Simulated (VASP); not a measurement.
# GW on LiH: a test of the settings

How far does the GW correction to the gap of LiH depend on the settings? The starting structure is a measured crystal structure from the Crystallography Open Database. Cell and atoms stay as given.

Main program and level: VASP 6.6.1; GW on LDA orbitals, with plane waves and PAW data sets made for GW.

### Step 1. The starting structure

It takes space group Fm-3m (No. 225, cubic). The conventional cell has a = 4.085 Å, b = 4.085 Å, c = 4.085 Å, α = 90.00°, β = 90.00°, γ = 90.00°. Nearest to Li lie 6 H at 2.04 Å. Nearest to H lie 6 Li at 2.04 Å. Farther neighbours are not listed.

As a file:

```
Li H
1.0
     0.00000    2.04250    2.04250
     2.04250    0.00000    2.04250
     2.04250    2.04250    0.00000
Li H
1 1
Direct
  0.00000 0.00000 0.00000
  0.50000 0.50000 0.50000
```

### Step 2. G0W0 (response cutoff 100 eV, 4×4×4 mesh)

It reads the orbitals and their derivatives (WAVECAR and WAVEDER) of a run with the empty bands, which follows a ground-state run; neither is shown.

File INCAR:

```
SYSTEM = LiH
PREC = Accurate
ENCUT = 320
ISMEAR = 0
SIGMA = 0.01
LREAL = .FALSE.
GGA = CA
NBANDS = 40
ALGO = EVGW0
NELMGW = 1
ENCUTGW = 100
NOMEGA = 40
PRECFOCK = Fast
NBANDSGW = 12
LWAVE = .FALSE.
LCHARG = .FALSE.
```

File POSCAR:

```
LiH
1.0
    0.0000000000      2.0425000000      2.0425000000
    2.0425000000      0.0000000000      2.0425000000
    2.0425000000      2.0425000000      0.0000000000
Li H
1 1
Direct
    0.0000000000      0.0000000000      0.0000000000
    0.5000000000      0.5000000000      0.5000000000
```

File KPOINTS:

```
Automatic mesh
0
Gamma
4 4 4
0 0 0
```

PAW data sets: Li_GW and H_GW (LDA family, release 64).

Command:

```console
mpirun -np 4 vasp_std
```

Output:

```text
[banner, memory and clock lines left out]
running    4 mpi-ranks, on    1 nodes
 distrk:  each k-point on    4 cores,    1 groups
 distr:  one band on    1 cores,    4 groups

 POSCAR found type information on POSCAR LiH
 POSCAR found :  2 types and       2 ions
|                                                                             |
|           W    W    AA    RRRRR   N    N  II  N    N   GGGG   !!!           |
|           W    W   A  A   R    R  NN   N  II  NN   N  G    G  !!!           |
|           W    W  A    A  R    R  N N  N  II  N N  N  G       !!!           |
|           W WW W  AAAAAA  RRRRR   N  N N  II  N  N N  G  GGG   !            |
|           WW  WW  A    A  R   R   N   NN  II  N   NN  G    G                |
|           W    W  A    A  R    R  N    N  II  N    N   GGGG   !!!           |
|                                                                             |
|     The default for ENCUTGWSOFT is different in this version of VASP.       |
|     please manually set ENCUTGWSOFT =100 in the INCAR file.                 |
|                                                                             |

 LDA part: xc-table for (Slater(with rela. corr.)+CA(PZ))
 , standard interpolation
 found WAVECAR, reading the header
 POSCAR, INCAR and KPOINTS ok, starting setup
 FFT: planning ... GRIDC
 FFT: planning ... GRID_SOFT
 FFT: planning ... GRID
 reading WAVECAR
 the WAVECAR file was read successfully
 initial charge from wavefunction
 available memory per node:    252.94 GB, setting MAXMEM to    259009

 The Fermi energy was updated, please check that it is located mid-gap
 values below the HOMO (VB) or above the LUMO (CB) will cause erroneous energies
 E-fermi :   0.4293

 calculate exact exchange contribution
 the WAVEDER file was read successfully
energies w=
    0.000    0.000    0.696    0.000    1.388    0.000    2.072    0.000
    2.745    0.000    3.405    0.000    4.051    0.000    4.683    0.000
    5.301    0.000    5.906    0.000    6.500    0.000    7.086    0.000
    7.666    0.000    8.244    0.000    8.822    0.000    9.404    0.000
    9.995    0.000   10.598    0.000   11.218    0.000   11.861    0.000
   12.533    0.000   13.242    0.000   13.997    0.000   14.808    0.000
   15.689    0.000   16.657    0.000   17.733    0.000   18.945    0.000
   20.330    0.000   21.937    0.000   23.837    0.000   26.128    0.000
   28.958    0.000   32.553    0.000   37.284    0.000   43.793    0.000
   53.309    0.000   68.505    0.000   96.503    0.000  164.734    0.000
 responsefunction array rank=      52
 LDA part: xc-table for (Slater(with rela. corr.)+CA(PZ))
 , standard interpolation

 min. memory requirement per mpi rank     42.3 MB, per node    169.0 MB

 allocating  10 responsefunctions rank=    52
 shmem allocating  40 responsefunctions rank=    52
 response function shared by NCSHMEM nodes    1
 Doing           10  frequencies on each core in blocks of           40
NQ=   1    0.0000    0.0000    0.0000,
|.........|.........|.........|.........|.........|.........|.........|.........
 performed         12000 updates of chi_q(r,r)
[... 4 lines left out ...]
 total number of BLAS operations          0.87 Gflops
NQ=   3    0.5000    0.0000    0.0000,
|.........|.........|.........|.........|.........|.........|.........|.........
 performed         88000 updates of chi_q(r,r)
 total number of BLAS operations          1.25 Gflops
NQ=   4    0.2500    0.2500    0.0000,
|.........|.........|.........|.........|.........|.........|.........|.........
 performed        128000 updates of chi_q(r,r)
 total number of BLAS operations          1.85 Gflops
NQ=   5    0.5000    0.2500    0.0000,
|.........|.........|.........|.........|.........|.........|.........|.........
 performed        190000 updates of chi_q(r,r)
 total number of BLAS operations          2.54 Gflops
NQ=   6   -0.2500    0.2500    0.0000,
|.........|.........|.........|.........|.........|.........|.........|.........
 performed        242000 updates of chi_q(r,r)
 total number of BLAS operations          3.15 Gflops
NQ=   7    0.5000    0.5000    0.0000,
|.........|.........|.........|.........|.........|.........|.........|.........
 performed        268000 updates of chi_q(r,r)
 total number of BLAS operations          3.48 Gflops
NQ=   8   -0.2500    0.5000    0.2500,
|.........|.........|.........|.........|.........|.........|.........|.........
 performed        309000 updates of chi_q(r,r)
 total number of BLAS operations          3.82 Gflops
 resolving degeneracies of screened two electron integrals

 calculate QP shifts <psi_nk| G(iteration)W_0 |psi_nk>: iteration 1
 entering main loop
```

It took 1.6 s on 4 MPI ranks of Intel Xeon 6975P-C (Granite Rapids), shared host; peak memory 0.36 GiB; 4 s of CPU time.

Lines that name or quote the potential files are left out of all logs, and their timing lines are given in words.

From OUTCAR (step 2):

```text
ion  position               nearest neighbor table
   1  0.000  0.000  0.000-   2 2.04   2 2.04   2 2.04   2 2.04   2 2.04   2 2.04
   2  0.500  0.500  0.500-   1 2.04   1 2.04   1 2.04   1 2.04   1 2.04   1 2.04

  LATTYP: Found a face centered cubic cell.
 ALAT       =     4.0850000000

 Subroutine GETGRP returns: Found 48 space group operations
 (whereof 48 operations were pure point group operations)

The static configuration has the point symmetry O_h .

 Found      8 irreducible k-points:

   k-points           NKPTS =      8   k-points in BZ     NKDIM =     64   number of bands    NBANDS=     40

   dimension x,y,z NGX =    18 NGY =   18 NGZ =   18
   dimension x,y,z NGXF=    36 NGYF=   36 NGZF=   36

   ENCUT  =  320.0 eV  23.52 Ry    4.85 a.u.   4.21  4.21  4.21*2*pi/ulx,y,z

   NELECT =       2.0000    total number of electrons

  energy-cutoff  :      320.00
  volume of cell :       17.04
      direct lattice vectors                 reciprocal lattice vectors
     0.000000000  2.042500000  2.042500000    -0.244798042  0.244798042  0.244798042
     2.042500000  0.000000000  2.042500000     0.244798042 -0.244798042  0.244798042
     2.042500000  2.042500000  0.000000000     0.244798042  0.244798042 -0.244798042

 k-points in reciprocal lattice and weights: Automatic mesh
   0.00000000  0.00000000  0.00000000       0.016
   0.25000000  0.00000000  0.00000000       0.125
   0.50000000  0.00000000  0.00000000       0.062
   0.25000000  0.25000000  0.00000000       0.094
   0.50000000  0.25000000  0.00000000       0.375
  -0.25000000  0.25000000  0.00000000       0.188
   0.50000000  0.50000000  0.00000000       0.047
  -0.25000000  0.50000000  0.25000000       0.094

 E-fermi :   0.4293

 QP shifts <psi_nk| G(iteration)W_0 |psi_nk>: iteration 1
 for sc-GW calculations column KS-energies equals QP-energies in previous step
 and V_xc(KS)=  KS-energies - (<T + V_ion + V_H > + <T+V_H+V_ion>^1  + <V_x>^1)
 k-point   1 :       0.0000    0.0000    0.0000
  band No.  KS-energies  QP-energies   sigma(KS)   V_xc(KS)     V^pw_x(r,r')   Z            occupation Imag(sigma)
      1      -6.2743      -7.4566     -10.9774      -9.1591     -14.8050       0.6502       2.0000       0.3117
      2      14.5762      15.0990     -10.0934     -10.8538      -4.0221       0.6876       0.0000      -1.0130
      3      15.9486      16.9723      -6.6304      -8.1000      -1.3391       0.6966       0.0000      -0.5468
      4      15.9486      16.9723      -6.6304      -8.1000      -1.3391       0.6966       0.0000      -0.5468
      5      15.9486      16.9723      -6.6304      -8.1000      -1.3391       0.6966       0.0000      -0.5468
    ...

 k-point   2 :       0.2500    0.0000    0.0000
  band No.  KS-energies  QP-energies   sigma(KS)   V_xc(KS)     V^pw_x(r,r')   Z            occupation Imag(sigma)
      1      -5.2210      -6.3910     -11.0310      -9.3032     -14.3278       0.6771       2.0000       0.2453
      2       8.2430       8.8679      -7.4394      -8.3158      -2.7990       0.7130       0.0000      -0.2300
      3      13.5258      14.0651      -8.8738      -9.6654      -3.1210       0.6813       0.0000      -0.7907
      4      14.7683      15.6562      -6.6335      -7.8866      -1.2900       0.7085       0.0000      -0.6292
      5      14.7683      15.6562      -6.6335      -7.8866      -1.2900       0.7085       0.0000      -0.6292
    ...

 k-point   3 :       0.5000    0.0000    0.0000
  band No.  KS-energies  QP-energies   sigma(KS)   V_xc(KS)     V^pw_x(r,r')   Z            occupation Imag(sigma)
      1      -3.4912      -4.5868     -11.3473      -9.7847     -13.9561       0.7011       2.0000       0.1598
      2       3.5678       4.1066      -6.9164      -7.6401      -3.0709       0.7444       0.0000      -0.1247
      3      12.1785      12.7184      -8.8414      -9.6312      -3.2928       0.6837       0.0000      -0.6316
      4      14.5797      15.5199      -6.3417      -7.6274      -0.9474       0.7312       0.0000      -0.6997
      5      14.5797      15.5199      -6.3417      -7.6274      -0.9474       0.7312       0.0000      -0.6997
    ...

 k-point   4 :       0.2500    0.2500    0.0000
  band No.  KS-energies  QP-energies   sigma(KS)   V_xc(KS)     V^pw_x(r,r')   Z            occupation Imag(sigma)
      1      -4.7678      -5.8992     -11.0161      -9.3377     -14.0847       0.6741       2.0000       0.2154
      2       9.0714       9.6607      -8.8238      -9.6544      -4.0331       0.7096       0.0000      -0.3363
      3      11.3422      12.2273      -6.7203      -7.9624      -1.7744       0.7126       0.0000      -0.3574
      4      11.3422      12.2273      -6.7203      -7.9624      -1.7744       0.7126       0.0000      -0.3574
      5      14.6443      14.9501      -6.9096      -7.2828      -1.2700       0.8195       0.0000      -1.2986
    ...

[... 4 further parts left out ...]
```

G0W0 (response cutoff 100 eV, 4×4×4 mesh): the quasiparticle gap on this mesh is 4.462 eV, +1.849 eV from the LDA gap on the same points, with 40 bands.

### Step 3. G0W0 (response cutoff 160 eV, 4×4×4 mesh)

It reads the orbitals and their derivatives (WAVECAR and WAVEDER) of a run with the empty bands, which follows a ground-state run; neither is shown.

INCAR: that of step 2 with these lines changed.

```diff
@@ -7,6 +7,6 @@
 GGA = CA
-NBANDS = 40
+NBANDS = 80
 ALGO = EVGW0
 NELMGW = 1
-ENCUTGW = 100
+ENCUTGW = 160
 NOMEGA = 40
```

POSCAR is that of step 2.

KPOINTS is that of step 2.

Command:

```console
mpirun -np 4 vasp_std
```

Output:

```text
[banner, memory and clock lines left out]
running    4 mpi-ranks, on    1 nodes
[...]
|                                                                             |
|           W    W    AA    RRRRR   N    N  II  N    N   GGGG   !!!           |
|           W    W   A  A   R    R  NN   N  II  NN   N  G    G  !!!           |
|           W    W  A    A  R    R  N N  N  II  N N  N  G       !!!           |
|           W WW W  AAAAAA  RRRRR   N  N N  II  N  N N  G  GGG   !            |
|           WW  WW  A    A  R   R   N   NN  II  N   NN  G    G                |
|           W    W  A    A  R    R  N    N  II  N    N   GGGG   !!!           |
|                                                                             |
|     The default for ENCUTGWSOFT is different in this version of VASP.       |
|     please manually set ENCUTGWSOFT =160 in the INCAR file.                 |
|                                                                             |

 LDA part: xc-table for (Slater(with rela. corr.)+CA(PZ))
[...]
total number of BLAS operations          7.78 Gflops
NQ=   4    0.2500    0.2500    0.0000,
|.........|.........|.........|.........|.........|.........|.........|.........
 performed        260000 updates of chi_q(r,r)
 total number of BLAS operations         11.53 Gflops
NQ=   5    0.5000    0.2500    0.0000,
|.........|.........|.........|.........|.........|.........|.........|.........
 performed        385000 updates of chi_q(r,r)
 total number of BLAS operations         17.94 Gflops
NQ=   6   -0.2500    0.2500    0.0000,
|.........|.........|.........|.........|.........|.........|.........|.........
 performed        491000 updates of chi_q(r,r)
 total number of BLAS operations         23.24 Gflops
NQ=   7    0.5000    0.5000    0.0000,
|.........|.........|.........|.........|.........|.........|.........|.........
 performed        543000 updates of chi_q(r,r)
 total number of BLAS operations         25.92 Gflops
NQ=   8   -0.2500    0.5000    0.2500,
|.........|.........|.........|.........|.........|.........|.........|.........
 performed        626000 updates of chi_q(r,r)
 total number of BLAS operations         30.61 Gflops
 resolving degeneracies of screened two electron integrals

 calculate QP shifts <psi_nk| G(iteration)W_0 |psi_nk>: iteration 1
 entering main loop
[key lines of the parts left out:]
E-fermi :   0.4293
```

Run time: 2.4 s. Hardware: 4 MPI ranks; peak memory 0.43 GiB; 6.7 s of CPU time.

OUTCAR, selected parts (step 3):

```text
 QP shifts <psi_nk| G(iteration)W_0 |psi_nk>: iteration 1
 for sc-GW calculations column KS-energies equals QP-energies in previous step
 and V_xc(KS)=  KS-energies - (<T + V_ion + V_H > + <T+V_H+V_ion>^1  + <V_x>^1)
 k-point   1 :       0.0000    0.0000    0.0000
  band No.  KS-energies  QP-energies   sigma(KS)   V_xc(KS)     V^pw_x(r,r')   Z            occupation Imag(sigma)
      1      -6.2743      -7.5191     -11.0831      -9.1591     -14.8050       0.6470       2.0000       0.2972
      2      14.5762      14.8828     -10.3967     -10.8538      -4.0221       0.6707       0.0000      -1.0439
      3      15.9486      16.9315      -6.6764      -8.1000      -1.3391       0.6904       0.0000      -0.5361
      4      15.9486      16.9315      -6.6764      -8.1000      -1.3391       0.6904       0.0000      -0.5361
      5      15.9486      16.9315      -6.6764      -8.1000      -1.3391       0.6904       0.0000      -0.5361
    ...

[... 1 part as in an earlier step ...]

[... 2 further parts left out ...]
[key lines of the parts left out:]
E-fermi :   0.4293
```

G0W0 (response cutoff 160 eV, 4×4×4 mesh): the quasiparticle gap on this mesh is 4.578 eV, +1.965 eV from the LDA gap on the same points, with 80 bands.

### Step 4. G0W0 (response cutoff 240 eV, 4×4×4 mesh)

It reads the orbitals and their derivatives (WAVECAR and WAVEDER) of a run with the empty bands, which follows a ground-state run; neither is shown.

INCAR: that of step 3 with these lines changed.

```diff
@@ -7,6 +7,6 @@
 GGA = CA
-NBANDS = 80
+NBANDS = 144
 ALGO = EVGW0
 NELMGW = 1
-ENCUTGW = 160
+ENCUTGW = 240
 NOMEGA = 40
```

POSCAR is that of step 3.

KPOINTS is that of step 3.

Command:

```console
mpirun -np 4 vasp_std
```

Output:

```text
[banner, memory and clock lines left out]
running    4 mpi-ranks, on    1 nodes
[...]
|                                                                             |
|           W    W    AA    RRRRR   N    N  II  N    N   GGGG   !!!           |
|           W    W   A  A   R    R  NN   N  II  NN   N  G    G  !!!           |
|           W    W  A    A  R    R  N N  N  II  N N  N  G       !!!           |
|           W WW W  AAAAAA  RRRRR   N  N N  II  N  N N  G  GGG   !            |
|           WW  WW  A    A  R   R   N   NN  II  N   NN  G    G                |
|           W    W  A    A  R    R  N    N  II  N    N   GGGG   !!!           |
|                                                                             |
|     The default for ENCUTGWSOFT is different in this version of VASP.       |
|     please manually set ENCUTGWSOFT =240 in the INCAR file.                 |
|                                                                             |

 LDA part: xc-table for (Slater(with rela. corr.)+CA(PZ))
[...]
total number of BLAS operations         54.04 Gflops
NQ=   4    0.2500    0.2500    0.0000,
|.........|.........|.........|.........|.........|.........|.........|.........
 performed        469000 updates of chi_q(r,r)
 total number of BLAS operations         80.01 Gflops
NQ=   5    0.5000    0.2500    0.0000,
|.........|.........|.........|.........|.........|.........|.........|.........
 performed        694000 updates of chi_q(r,r)
 total number of BLAS operations        116.92 Gflops
NQ=   6   -0.2500    0.2500    0.0000,
|.........|.........|.........|.........|.........|.........|.........|.........
 performed        885000 updates of chi_q(r,r)
 total number of BLAS operations        148.63 Gflops
NQ=   7    0.5000    0.5000    0.0000,
|.........|.........|.........|.........|.........|.........|.........|.........
 performed        979000 updates of chi_q(r,r)
 total number of BLAS operations        165.61 Gflops
NQ=   8   -0.2500    0.5000    0.2500,
|.........|.........|.........|.........|.........|.........|.........|.........
 performed       1128000 updates of chi_q(r,r)
 total number of BLAS operations        190.43 Gflops
 resolving degeneracies of screened two electron integrals

 calculate QP shifts <psi_nk| G(iteration)W_0 |psi_nk>: iteration 1
 entering main loop
[key lines of the parts left out:]
E-fermi :   0.4293
```

Elapsed: 4.2 s, on 4 MPI ranks; peak memory 0.51 GiB; 13 s of CPU time.

From OUTCAR (step 4):

```text
 QP shifts <psi_nk| G(iteration)W_0 |psi_nk>: iteration 1
 for sc-GW calculations column KS-energies equals QP-energies in previous step
 and V_xc(KS)=  KS-energies - (<T + V_ion + V_H > + <T+V_H+V_ion>^1  + <V_x>^1)
 k-point   1 :       0.0000    0.0000    0.0000
  band No.  KS-energies  QP-energies   sigma(KS)   V_xc(KS)     V^pw_x(r,r')   Z            occupation Imag(sigma)
      1      -6.2743      -7.5741     -11.1442      -9.1591     -14.8050       0.6547       2.0000       0.2290
      2      14.5762      14.8085     -10.5120     -10.8538      -4.0221       0.6796       0.0000      -1.0569
      3      15.9486      16.9185      -6.7201      -8.1000      -1.3391       0.7029       0.0000      -0.5613
      4      15.9486      16.9185      -6.7201      -8.1000      -1.3391       0.7029       0.0000      -0.5613
      5      15.9486      16.9185      -6.7201      -8.1000      -1.3391       0.7029       0.0000      -0.5613
    ...

[... 1 part as in an earlier step ...]

[... 2 further parts left out ...]
[key lines of the parts left out:]
E-fermi :   0.4293
```

G0W0 (response cutoff 240 eV, 4×4×4 mesh): the quasiparticle gap on this mesh is 4.672 eV, +2.059 eV from the LDA gap on the same points, with 144 bands.

### A fault in the set-up: too few frequencies

One setting of the run of step 4 needs a second look, although the log doesn't warn of it: the frequency grid. The input set NOMEGA = 40 and nothing else about the grid, which reaches 265 eV with a spacing of 0.61 eV near 10 eV. Unless CSHIFT is set, fewer frequencies also mean a wider broadening of the response, and a wide broadening shifts the quasiparticle levels.

The cure is more frequencies, with the end of the grid's dense part (OMEGAMAX) set by hand. CSHIFT is fixed as well, or the broadening would change with every grid. After a fresh ground state and empty bands, the GW step runs with these changes:

```diff
-NOMEGA = 40
+NOMEGA = 768
+MAXMEM = 1400
+OMEGAMAX = 30
+CSHIFT = 0.2
```

MAXMEM only caps each rank's memory. Started by `mpirun -np 4 vasp_std`, it gives these band edges in OUTCAR:

```text
 k-point   7 :       0.5000    0.5000    0.0000
  band No.  KS-energies  QP-energies   sigma(KS)   V_xc(KS)     V^pw_x(r,r')   Z            occupation Imag(sigma)
    ...
      1      -0.8771      -2.2122     -12.6832     -10.8396     -14.3615       0.7242       2.0000       0.0224
      2       1.7358       2.3968      -6.7897      -7.6589      -3.1882       0.7604       0.0000      -0.0565
```

All runs of the test:

| run | NOMEGA | OMEGAMAX (eV) | CSHIFT (eV) | spacing near 10 eV (eV) | gap (eV) | wall time |
| --- | --- | --- | --- | --- | --- | --- |
| first run | 40 | default | default | 0.61 | 4.672 | 4.2 s |
| the same again | 40 | default | default | 0.61 | 4.672 | 6.7 s |
| test | 192 | 30 | 0.4 | 0.30 | 4.638 | 10 s |
| test | 192 | 30 | 0.2 | 0.30 | 4.650 | 11 s |
| test | 384 | 30 | 0.2 | 0.15 | 4.619 | 20 s |
| rerun | 768 | 30 | 0.2 | 0.07 | 4.609 | 38 s |

Doubling the grid from 384 to 768 points moves the gap by 10 meV. Halving the broadening from 0.4 to 0.2 eV moves it by 12 meV. That leaves about 0.02 eV of doubt from the frequency integration. The first run was on 4 MPI ranks of Intel Xeon 6975P-C (Granite Rapids), shared host. The new runs used another build of VASP 6.6.1, on 4 MPI ranks of AMD EPYC (Zen 3) in a virtual machine, shared host.

Each of these GW runs was repeated in this way:

| run | first gap (eV) | rerun (eV) | change (eV) | NOMEGA | last doubling (eV) | wall time, on various hosts |
| --- | --- | --- | --- | --- | --- | --- |
| G0W0 on LDA, 40 bands, ENCUTGW 100 eV (step 2) | 4.462 | 4.446 | -0.016 | 40 → 768 | -0.002 | 1.6 s (4 ranks) → 8.5 s (4 ranks) |
| G0W0 on LDA, 80 bands, ENCUTGW 160 eV (step 3) | 4.578 | 4.557 | -0.021 | 40 → 384 | 0.000 | 2.4 s (4 ranks) → 9.5 s (4 ranks) |
| G0W0 on LDA, 144 bands, ENCUTGW 240 eV (step 4) | 4.672 | 4.609 | -0.063 | 40 → 768 | -0.010 | 4.2 s (4 ranks) → 38 s (4 ranks) |

The coarse grids put every gap too high, by 0.02 to 0.06 eV. The reruns' values replace them. The error isn't the same in every run: differences between these gaps change by up to 0.05 eV, so comparisons between the runs should be read from the reruns too. Any other number above that rests on the quasiparticle levels is still that of the coarse grid. Convergence in the bands, the response cutoff and the k mesh is a separate matter, which this test doesn't settle.

[end of part 1 of 2]

[Lines on the potential files, build, host, timing and source positions are cut from VASP's logs without a mark.]

[Logs are printed without paths, hosts, clocks, repeated set-up lines and the standing remarks that a program may print on its own settings, such as how far it seeks lower states.]

[Hosts, paths, dates, database ids (printed as entryN), source tags and the programs' standing remarks are cut or masked in the printed files.]
